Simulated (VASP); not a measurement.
# Driving VASP from ASE on LaAl, part 4 of 4

Do ASE scripts that read LaAl from different structure formats give one answer, and do several routes find one equilibrium volume? All runs use LDA. Left out of this account: 1 further run (self-consistent run: a reference on another mesh). The start is a computed cell from the Materials Project.

VASP 6.6.1; LDA; plane waves and PAW (La, Al).

So far. Step 3 (A single point (LDA, through ASE), try 2): The energy lies -5.17 meV an atom from the first script, since this cell and mesh sample the zone at other points. Step 4 (Relaxing cell and atoms (LDA, through ASE)): It ends with a largest force of 0.008 eV/Å and a pressure of -0.02 GPa.

## Step 5: Energy against volume, from ASE (LDA)

An ASE loop scales the volume and fits the energies, which gives the bulk modulus from energies alone.

Contents of run.py:

```python
import numpy as np
from ase.calculators.vasp import Vasp
from ase.io import read
from ase.eos import EquationOfState
from ase.units import GPa

atoms = read('LaAl.cif')

calc = Vasp(
    xc='lda',
    pp='LDA',
    prec='Accurate',
    encut=400,
    ediff=1e-06,
    nelm=100,
    ismear=-1,
    sigma=0.05,
    lreal=False,
    algo='Normal',
    nbands=36,
    lasph=True,
    lorbit=11,
    lwave=False,
    lcharg=False,
    kpar=8,
    isif=2,
    pp_version='64',
    setups={'La': '', 'Al': ''},
    kpts=(5, 5, 5),
    gamma=True,
    txt='vasp.out',
)
atoms.calc = calc

cell, volumes, energies = atoms.get_cell(), [], []
for x in [0.94, 0.96, 0.98, 1.0, 1.02, 1.04, 1.06]:
    atoms.set_cell(cell * x ** (1 / 3), scale_atoms=True)
    volumes.append(atoms.get_volume())
    energies.append(atoms.get_potential_energy())
    print(f"{x:.2f}  V = {volumes[-1]:.4f} A^3  E = {energies[-1]:.6f} eV")
v0, e0, b0 = EquationOfState(volumes, energies, eos="birchmurnaghan").fit()
print(f"V0 = {v0:.4f} A^3  E0 = {e0:.6f} eV  B0 = {b0 / GPa:.2f} GPa")
```

Contents of LaAl.cif:

```cif
data_LaAl
_cell_length_a 6.13319368
_cell_length_b 6.13319368
_cell_length_c 5.74227809
_cell_angle_alpha 90.00000000
_cell_angle_beta 90.00000000
_cell_angle_gamma 78.90603298
_space_group_name_H-M_alt 'P1'
_space_group_name_Hall 'P 1'
_space_group_IT_number 1
loop_
_space_group_symop_operation_xyz
'x,y,z'
loop_
_atom_site_label
_atom_site_type_symbol
_atom_site_symmetry_multiplicity
_atom_site_Wyckoff_symbol
_atom_site_fract_x
_atom_site_fract_y
_atom_site_fract_z
_atom_site_occupancy
La1 La 1 a 0.4868990900 0.1583260200 0.7500000000 1
La2 La 1 a 0.5131009100 0.8416739800 0.2500000000 1
La3 La 1 a 0.8416739800 0.5131009100 0.7500000000 1
La4 La 1 a 0.1583260200 0.4868990900 0.2500000000 1
Al1 Al 1 a 0.3016847500 0.6983152500 0.7500000000 1
Al2 Al 1 a 0.6983152500 0.3016847500 0.2500000000 1
Al3 Al 1 a 0.0000000000 0.0000000000 0.5000000000 1
Al4 Al 1 a 0.0000000000 0.0000000000 0.0000000000 1
```

The projector-augmented-wave data sets are La and Al (LDA family, release 64).

Command:

```console
$ export ASE_VASP_COMMAND="mpirun -np 8 vasp_std"
$ python run.py
```

Output:

```text
<dir> UserWarning: The minimum volume of your fit is not in your volumes.  You may not have a minimum in your dataset!
  warnings.warn(
0.94  V = 199.2475 A^3  E = -42.314245 eV
0.96  V = 203.4868 A^3  E = -42.289486 eV
0.98  V = 207.7262 A^3  E = -42.234257 eV
1.00  V = 211.9655 A^3  E = -42.151506 eV
1.02  V = 216.2048 A^3  E = -42.043857 eV
1.04  V = 220.4441 A^3  E = -41.913720 eV
1.06  V = 224.6834 A^3  E = -41.763248 eV
V0 = 198.1954 A^3  E0 = -42.315301 eV  B0 = 61.06 GPa
```

Wall time 3 min (8 MPI ranks of Intel Xeon Platinum 8488C (Sapphire Rapids), shared host); peak memory 2.5 GiB; 23 min of CPU time.

ASE turned this into the INCAR:

```
ENCUT = 400.000000
SIGMA = 0.050000
EDIFF = 1.00e-06
ALGO = Normal
PREC = Accurate
ISIF = 2
ISMEAR = -1
KPAR = 8
LORBIT = 11
NBANDS = 36
NELM = 100
LASPH = .TRUE.
LCHARG = .FALSE.
LWAVE = .FALSE.
LREAL = .FALSE.
```

ASE turned this into the KPOINTS:

```
KPOINTS created by Atomic Simulation Environment
0
Gamma
5 5 5
0 0 0
```

VASP's own log, vasp.out (the last of its runs):

```text
[banner, memory and clock lines left out]
running    8 mpi-ranks, on    1 nodes
 distrk:  each k-point on    1 cores,    8 groups
 distr:  one band on    1 cores,    1 groups

 POSCAR found type information on POSCAR LaAl
 POSCAR found :  2 types and       8 ions
 [... a notice as in an earlier step ...]

 LDA part: xc-table for (Slater(with rela. corr.)+CA(PZ))
 , standard interpolation
 POSCAR, INCAR and KPOINTS ok, starting setup
 FFT: planning ... GRIDC
 FFT: planning ... GRID_SOFT
 FFT: planning ... GRID
 WAVECAR not read
 WARNING: random wavefunctions but no delay for mixing, default for NELMDL
 entering main loop
       N       E                     dE             d eps       ncg     rms          rms(c)
DAV:   1     0.608872748242E+03    0.60887E+03   -0.16114E+04  1952   0.156E+03
DAV:   2     0.808540184087E+02   -0.52802E+03   -0.51676E+03  3112   0.370E+02
DAV:   3    -0.286452577732E+02   -0.10950E+03   -0.10799E+03  3304   0.230E+02
[... 4 lines left out ...]
DAV:   8    -0.417840630790E+02   -0.10503E-02   -0.11067E-01  3720   0.227E+00    0.280E-01
DAV:   9    -0.417852935474E+02   -0.12305E-02   -0.19121E-02  3832   0.112E+00    0.197E-01
DAV:  10    -0.417855986640E+02   -0.30512E-03   -0.37880E-03  3664   0.451E-01    0.542E-02
DAV:  11    -0.417856240424E+02   -0.25378E-04   -0.67286E-04  3392   0.215E-01    0.117E-02
DAV:  12    -0.417856356939E+02   -0.11651E-04   -0.12312E-04  3616   0.754E-02    0.866E-03
DAV:  13    -0.417856372832E+02   -0.15893E-05   -0.19070E-05  2568   0.325E-02    0.278E-03
DAV:  14    -0.417856376508E+02   -0.36768E-06   -0.39965E-06  2392   0.167E-02
   1 F= -.41785638E+02 E0= -.41763248E+02  d E =-.447803E-01
```

From OUTCAR (step 5):

```text
   ENCUT  =  400.0 eV  29.40 Ry    5.42 a.u.  10.20 10.20  9.55*2*pi/ulx,y,z

   NELECT =      56.0000    total number of electrons

 E-fermi :   7.0429

 k-point     1 :       0.0000    0.0000    0.0000
  band No.  band energies     occupation
    ...
     25       5.8245      2.00000
     26       6.1209      2.00000
     27       6.1424      2.00000
     28       6.4829      1.99997
     29       6.5847      1.99979
     30       7.8160      0.00000
     31       8.0838      0.00000
     32       8.1087      0.00000
     33       8.2746      0.00000
     34       8.3330      0.00000
    ...

  Total       -8.8182956     -8.8276176     -7.7411182      0.0237708     -0.0000000     -0.0000000
  in kB      -62.8816989    -62.9481730    -55.2005384      0.1695052     -0.0000000     -0.0000000
  external PRESSURE =     -60.3434701 kB  Pullay stress =       0.0000000 kB

 POSITION                                       TOTAL-FORCE (eV/Angst)
 -----------------------------------------------------------------------------------
      3.23533      0.97159      4.39118         0.018375      0.004820      0.000000
      4.22144      5.16504      1.46373        -0.018375     -0.004820      0.000000
      5.88080      3.14871      4.39118        -0.008266     -0.017104     -0.000000
      1.57597      2.98792      1.46373         0.008266      0.017104      0.000000
      2.72685      4.28530      4.39118         0.024157     -0.029354      0.000000
      4.72992      1.85133      1.46373        -0.024157      0.029354      0.000000
      0.00000      0.00000      2.92745         0.000000      0.000000      0.000000
      0.00000      0.00000      0.00000        -0.000000      0.000000      0.000000
 -----------------------------------------------------------------------------------
    total drift:                                0.000000      0.000000      0.000000

  FREE ENERGIE OF THE ION-ELECTRON SYSTEM (eV)
  ---------------------------------------------------
  free  energy   TOTEN  =       -41.7856376508 eV

  energy  without entropy=      -41.7408573668  energy(sigma->0) =      -41.76324751

[... 3 parts as in an earlier step ...]

[... 13 further parts left out ...]
```

The minimum lies outside the volumes of the loop, so the fit is an extrapolation and is not used; the loop should be centred on a relaxed cell.

## Step 6: Relaxation driven by ASE (LDA)

Here ASE drives the relaxation and calls VASP for forces and stress at each step.

Contents of run.py:

```python
import numpy as np
from ase.calculators.vasp import Vasp
from ase import Atoms
from ase.optimize import BFGS
from ase.filters import FrechetCellFilter

atoms = Atoms(['La', 'La', 'La', 'La', 'Al', 'Al', 'Al', 'Al'],
              cell=[[4.73572047, -3.89730886, 0.0], [4.73572047, 3.89730886, 0.0], [0.0, 0.0, 5.74227809]],
              scaled_positions=[[0.48689909, 0.15832602, 0.75], [0.51310091, 0.84167398, 0.25], [0.84167398, 0.51310091, 0.75], [0.15832602, 0.48689909, 0.25], [0.30168475, 0.69831525, 0.75], [0.69831525, 0.30168475, 0.25], [0.0, 0.0, 0.5], [0.0, 0.0, 0.0]],
              pbc=True)

calc = Vasp(
    xc='lda',
    pp='LDA',
    prec='Accurate',
    encut=400,
    ediff=1e-06,
    nelm=100,
    ismear=-1,
    sigma=0.05,
    lreal=False,
    algo='Normal',
    nbands=36,
    lasph=True,
    lorbit=11,
    lwave=False,
    lcharg=False,
    kpar=8,
    isif=2,
    pp_version='64',
    setups={'La': '', 'Al': ''},
    kpts=(5, 5, 5),
    gamma=True,
    txt='vasp.out',
)
atoms.calc = calc

BFGS(FrechetCellFilter(atoms)).run(fmax=0.02, steps=30)
print("cell (A, degrees):", np.round(atoms.cell.cellpar(), 4))
print("volume (A^3):", round(atoms.get_volume(), 4))
print("energy (eV):", round(atoms.get_potential_energy(), 6))
print("Fermi level (eV):", round(calc.get_fermi_level(), 4))
print("forces (eV/A):")
print(np.round(atoms.get_forces(), 4))
print("stress (GPa, Voigt, tension positive):", np.round(atoms.get_stress() * 160.21766, 3))
```

Output:

```text
Step     Time          Energy          fmax
BFGS:    0 --:--:--      -42.172196        0.624608
BFGS:    1 --:--:--      -42.187415        0.596434
BFGS:    2 --:--:--      -42.338750        0.075684
BFGS:    3 --:--:--      -42.339832        0.065304
BFGS:    4 --:--:--      -42.340175        0.059703
BFGS:    5 --:--:--      -42.342439        0.058007
BFGS:    6 --:--:--      -42.342980        0.069575
BFGS:    7 --:--:--      -42.343382        0.068992
BFGS:    8 --:--:--      -42.343888        0.067532
BFGS:    9 --:--:--      -42.344703        0.072536
BFGS:   10 --:--:--      -42.345400        0.058026
BFGS:   11 --:--:--      -42.345714        0.036140
BFGS:   12 --:--:--      -42.345821        0.026121
BFGS:   13 --:--:--      -42.345922        0.022804
BFGS:   14 --:--:--      -42.346083        0.024405
BFGS:   15 --:--:--      -42.346245        0.020345
BFGS:   16 --:--:--      -42.346325        0.011942
cell (A, degrees): [ 6.0083  6.0083  5.587  90.     90.     78.5912]
volume (A^3): 197.7073
energy (eV): -42.328191
Fermi level (eV): 8.265
forces (eV/A):
[[-0.0058  0.0058 -0.    ]
 [ 0.0058 -0.0058  0.    ]
 [ 0.0058  0.0058  0.    ]
 [-0.0058 -0.0058 -0.    ]
 [ 0.     -0.0023  0.    ]
 [ 0.      0.0023 -0.    ]
 [ 0.      0.      0.    ]
 [ 0.     -0.      0.    ]]
stress (GPa, Voigt, tension positive): [-0.002  0.077  0.034 -0.    -0.    -0.   ]
```

Elapsed: 7.7 min, on 8 MPI ranks; peak memory 2.2 GiB.

The INCAR that ASE wrote:

```
ENCUT = 400.000000
SIGMA = 0.050000
EDIFF = 1.00e-06
ALGO = Normal
PREC = Accurate
ISIF = 2
ISMEAR = -1
KPAR = 8
LORBIT = 11
NBANDS = 36
NELM = 100
LASPH = .TRUE.
LCHARG = .FALSE.
LWAVE = .FALSE.
LREAL = .FALSE.
```

The KPOINTS that ASE wrote:

```
KPOINTS created by Atomic Simulation Environment
0
Gamma
5 5 5
0 0 0
```

vasp.out (the last of its runs):

```text
[... set-up lines as in an earlier step ...]
 entering main loop
       N       E                     dE             d eps       ncg     rms          rms(c)
DAV:   1     0.609082442006E+03    0.60908E+03   -0.16069E+04  1944   0.162E+03
DAV:   2     0.775665259991E+02   -0.53152E+03   -0.51931E+03  3088   0.384E+02
DAV:   3    -0.298118865777E+02   -0.10738E+03   -0.10589E+03  3376   0.238E+02
DAV:   4    -0.408638017250E+02   -0.11052E+02   -0.10875E+02  3792   0.806E+01
DAV:   5    -0.424280044294E+02   -0.15642E+01   -0.15500E+01  3888   0.284E+01    0.699E+00
DAV:   6    -0.424063128134E+02    0.21692E-01   -0.29902E+00  3808   0.114E+01    0.362E+00
DAV:   7    -0.423450982823E+02    0.61215E-01   -0.61921E-01  3720   0.613E+00    0.899E-01
DAV:   8    -0.423448261487E+02    0.27213E-03   -0.10803E-01  3680   0.232E+00    0.306E-01
DAV:   9    -0.423460436160E+02   -0.12175E-02   -0.18308E-02  3784   0.115E+00    0.211E-01
DAV:  10    -0.423462931665E+02   -0.24955E-03   -0.32617E-03  3600   0.474E-01    0.562E-02
DAV:  11    -0.423463129037E+02   -0.19737E-04   -0.62720E-04  3504   0.205E-01    0.132E-02
DAV:  12    -0.423463227983E+02   -0.98946E-05   -0.10670E-04  3656   0.753E-02    0.618E-03
DAV:  13    -0.423463245452E+02   -0.17468E-05   -0.19306E-05  2576   0.321E-02    0.298E-03
DAV:  14    -0.423463249670E+02   -0.42183E-06   -0.46414E-06  2432   0.169E-02
   1 F= -.42346325E+02 E0= -.42328191E+02  d E =-.362677E-01
```

OUTCAR, selected parts (step 6):

```text
   ENCUT  =  400.0 eV  29.40 Ry    5.42 a.u.   9.80  9.80  9.11*2*pi/ulx,y,z

   NELECT =      56.0000    total number of electrons

 E-fermi :   8.2650

 k-point     1 :       0.0000    0.0000    0.0000
  band No.  band energies     occupation
    ...
     25       6.9369      2.00000
     26       7.0818      2.00000
     27       7.4836      2.00000
     28       7.7379      1.99995
     29       7.8572      1.99943
     30       9.2053      0.00000
     31       9.4536      0.00000
     32       9.5398      0.00000
     33       9.7322      0.00000
     34       9.7567      0.00000
    ...

  Total        0.0023679     -0.0955398     -0.0418993      0.0000000      0.0000000      0.0000000
  in kB        0.0191888     -0.7742339     -0.3395427      0.0000000      0.0000000      0.0000000
  external PRESSURE =      -0.3648626 kB  Pullay stress =       0.0000000 kB

 POSITION                                       TOTAL-FORCE (eV/Angst)
 -----------------------------------------------------------------------------------
      2.98033     -1.28637      4.19026        -0.005785      0.005779     -0.000000
      6.31925      1.28637      1.39675         0.005785     -0.005779      0.000000
      6.31925     -1.28637      4.19026         0.005785      0.005779      0.000000
      2.98033      1.28637      1.39675        -0.005785     -0.005779     -0.000000
      4.64979      1.45257      4.19026         0.000000     -0.002343      0.000000
      4.64979     -1.45257      1.39675         0.000000      0.002343     -0.000000
      0.00000      0.00000      2.79351         0.000000      0.000000      0.000000
      0.00000      0.00000      0.00000         0.000000     -0.000000      0.000000
 -----------------------------------------------------------------------------------
    total drift:                                0.000000     -0.000000     -0.000000

  FREE ENERGIE OF THE ION-ELECTRON SYSTEM (eV)
  ---------------------------------------------------
  free  energy   TOTEN  =       -42.3463249670 eV

  energy  without entropy=      -42.3100572830  energy(sigma->0) =      -42.32819112

[... 4 parts as in an earlier step ...]

[... 12 further parts left out ...]
```

This step gave:

```
optimizer steps   : 16
volume after bfgs : 24.71 Å³/atom
```

## Step 7: The runs together

```
                                                run  atoms   mesh  energy (eV/atom)  pressure (GPa)
                  ASE, structure read from a POSCAR      8  5×5×5          -5.26894          -3.609
ASE, structure read from a CIF with its space group     16  3×3×4          -5.27411          -3.618
```

## Step 8: A single point (LDA, through ASE), changed input

This run is made with a changed input; what comes of it follows.

Changes to run.py since step 6:

```diff
@@ -3,4 +3,3 @@
 from ase import Atoms
-from ase.optimize import BFGS
-from ase.filters import FrechetCellFilter
+from ase.dft.bandgap import bandgap
 
@@ -15,5 +14,5 @@
     prec='Accurate',
-    encut=400,
+    encut=120,
     ediff=1e-06,
-    nelm=100,
+    nelm=87,
     ismear=-1,
@@ -37,5 +36,2 @@
 
-BFGS(FrechetCellFilter(atoms)).run(fmax=0.02, steps=30)
-print("cell (A, degrees):", np.round(atoms.cell.cellpar(), 4))
-print("volume (A^3):", round(atoms.get_volume(), 4))
 print("energy (eV):", round(atoms.get_potential_energy(), 6))
@@ -45 +41,3 @@
 print("stress (GPa, Voigt, tension positive):", np.round(atoms.get_stress() * 160.21766, 3))
+gap, p1, p2 = bandgap(calc, direct=False)
+print("gap on the mesh (eV):", round(gap, 4))
```

Output:

```text
energy (eV): -41.043869
Fermi level (eV): 7.7881
forces (eV/A):
[[-0.0794  0.1196  0.    ]
 [ 0.0794 -0.1196 -0.    ]
 [ 0.0794  0.1196  0.    ]
 [-0.0794 -0.1196 -0.    ]
 [ 0.     -0.0947  0.    ]
 [ 0.      0.0947  0.    ]
 [ 0.     -0.      0.    ]
 [ 0.     -0.      0.    ]]
stress (GPa, Voigt, tension positive): [33.825 33.779 32.799 -0.    -0.    -0.   ]
gap on the mesh (eV): 0.0
```

Run time: 7.2 s. Hardware: 8 MPI ranks; peak memory 1.1 GiB; 42 s of CPU time.

The INCAR that ASE wrote:

```
ENCUT = 120.000000
SIGMA = 0.050000
EDIFF = 1.00e-06
ALGO = Normal
PREC = Accurate
ISIF = 2
ISMEAR = -1
KPAR = 8
LORBIT = 11
NBANDS = 36
NELM = 87
LASPH = .TRUE.
LCHARG = .FALSE.
LWAVE = .FALSE.
LREAL = .FALSE.
```

The KPOINTS that ASE wrote:

```
KPOINTS created by Atomic Simulation Environment
0
Gamma
5 5 5
0 0 0
```

vasp.out:

```text
[... set-up lines as in an earlier step ...]
 entering main loop
       N       E                     dE             d eps       ncg     rms          rms(c)
DAV:   1     0.207848734390E+03    0.20785E+03   -0.10539E+04  2128   0.442E+02
DAV:   2    -0.210771904139E+02   -0.22893E+03   -0.22619E+03  2768   0.184E+02
DAV:   3    -0.413708513338E+02   -0.20294E+02   -0.20179E+02  3032   0.491E+01
DAV:   4    -0.418694403211E+02   -0.49859E+00   -0.49695E+00  2760   0.802E+00
DAV:   5    -0.418785798383E+02   -0.91395E-02   -0.91339E-02  2796   0.105E+00    0.145E+01
DAV:   6    -0.412591881725E+02    0.61939E+00   -0.86620E-01  2224   0.352E+00    0.873E+00
DAV:   7    -0.410707176401E+02    0.18847E+00   -0.83382E-01  2608   0.369E+00    0.671E-01
DAV:   8    -0.410624595275E+02    0.82581E-02   -0.10669E-01  2248   0.992E-01    0.204E-01
DAV:   9    -0.410625946026E+02   -0.13508E-03   -0.45369E-03  2752   0.228E-01    0.713E-02
DAV:  10    -0.410626120521E+02   -0.17450E-04   -0.36635E-04  2484   0.575E-02    0.256E-02
DAV:  11    -0.410626175588E+02   -0.55068E-05   -0.26412E-05  2856   0.159E-02    0.806E-03
DAV:  12    -0.410626165948E+02    0.96405E-06   -0.50236E-06  1848   0.812E-03
   1 F= -.41062617E+02 E0= -.41043869E+02  d E =-.374956E-01
```

From OUTCAR (step 8):

```text
   ENCUT  =  120.0 eV   8.82 Ry    2.97 a.u.   5.48  5.48  5.13*2*pi/ulx,y,z

   NELECT =      56.0000    total number of electrons

 E-fermi :   7.7881

 k-point     1 :       0.0000    0.0000    0.0000
  band No.  band energies     occupation
    ...
     25       6.3763      2.00000
     26       6.7259      2.00000
     27       6.8140      2.00000
     28       7.1392      2.00000
     29       7.2827      1.99992
     30       8.6999      0.00000
     31       9.0803      0.00000
     32       9.1624      0.00000
     33       9.2772      0.00000
     34       9.6399      0.00000
    ...

  Total      -44.7502524    -44.6884791    -43.3923789      0.0000000      0.0000000      0.0000000
  in kB     -338.2524655   -337.7855409   -327.9887448      0.0000000      0.0000000      0.0000000
  external PRESSURE =    -334.6755837 kB  Pullay stress =       0.0000000 kB

 POSITION                                       TOTAL-FORCE (eV/Angst)
 -----------------------------------------------------------------------------------
      3.05561     -1.28055      4.30671        -0.079372      0.119614      0.000000
      6.41584      1.28055      1.43557         0.079372     -0.119614     -0.000000
      6.41584     -1.28055      4.30671         0.079372      0.119614      0.000000
      3.05561      1.28055      1.43557        -0.079372     -0.119614     -0.000000
      4.73572      1.54579      4.30671         0.000000     -0.094725      0.000000
      4.73572     -1.54579      1.43557         0.000000      0.094725      0.000000
      0.00000      0.00000      2.87114         0.000000     -0.000000      0.000000
      0.00000      0.00000      0.00000         0.000000     -0.000000      0.000000
 -----------------------------------------------------------------------------------
    total drift:                                0.000000     -0.000000     -0.000000

  FREE ENERGIE OF THE ION-ELECTRON SYSTEM (eV)
  ---------------------------------------------------
  free  energy   TOTEN  =       -41.0626165948 eV

  energy  without entropy=      -41.0251209509  energy(sigma->0) =      -41.04386877

[... 5 parts as in an earlier step ...]

[... 11 further parts left out ...]
```

The run converged, but on settings that are not sound, so its numbers are not to be trusted.

The fault in the input: cutoff far too low (ENCUT = 120). Raise ENCUT to at least the largest default of the data sets.

## Step 9: Results

```yaml
energy_ase_structure_read_from_a_poscar: -5.26894 eV/atom
energy_ase_structure_read_from_a_cif_with_its_space_group: -5.27411 eV/atom
volume_from_vasp_s_own_relaxation: 24.70 Å³/atom
volume_from_bfgs_in_ase: 24.71 Å³/atom
```

With the structure read from a CIF with its space group, ASE's run differs from the first script by -5.2 meV an atom, on the larger cell and its own mesh. The volume loop around the listed cell missed the minimum and gave no usable fit. The routes to the equilibrium volume agree within 0.06 %. VASP's relaxation keeps the plane waves of its start, while ASE starts VASP afresh at each cell, and a loop at fixed shape can't relax anything but the volume. The k-sampling is coarse for a metal, so the Fermi level, pressures and the shape of the cell carry errors.

## Correction: the volumes don't enclose the minimum

The output of the script in step 5 has a warning from the fit:

```text
UserWarning: The minimum volume of your fit is not in your volumes.  You may not have a minimum in your dataset!
```

The volumes run from 199.25 to 224.68 Å³, and the fitted minimum lies outside them, so V0 and B0 are extrapolated. The series was run again and carried on in the same steps to smaller cells, 22 single points in all with the same INCAR and KPOINTS. As before, the given cell is only scaled. These are the seven round the lowest energy:

| volume (Å³) | energy (eV) |
| --- | --- |
| 186.5296 | -42.171532 |
| 190.7689 | -42.259162 |
| 195.0082 | -42.305372 |
| 199.2475 | -42.314245 |
| 203.4868 | -42.289487 |
| 207.7261 | -42.234258 |
| 211.9654 | -42.151507 |

A Birch-Murnaghan fit through them gives V0 = 198.19 Å³ and B0 = 61.0 GPa, where the first fit had 198.20 Å³ and 61.1 GPa. The inner five points alone give 198.19 Å³ and 61.0 GPa, which shows how firm the fit is. The first series took 3 min, and the extended one 8.7 min. The first run was on 8 MPI ranks of Intel Xeon Platinum 8488C (Sapphire Rapids), shared host. The new runs used another build of VASP 6.6.1, on 8 MPI ranks of AMD EPYC (Zen 4) in a virtual machine, shared host.

[Lines on the potential files, build, host, timing and source positions are cut from VASP's logs without a mark.]

[Logs are printed without paths, hosts, clocks, repeated set-up lines and the standing remarks that a program may print on its own settings, such as how far it seeks lower states.]

[Hosts, paths, dates, database ids (printed as entryN), source tags and the programs' standing remarks are cut or masked in the printed files.]
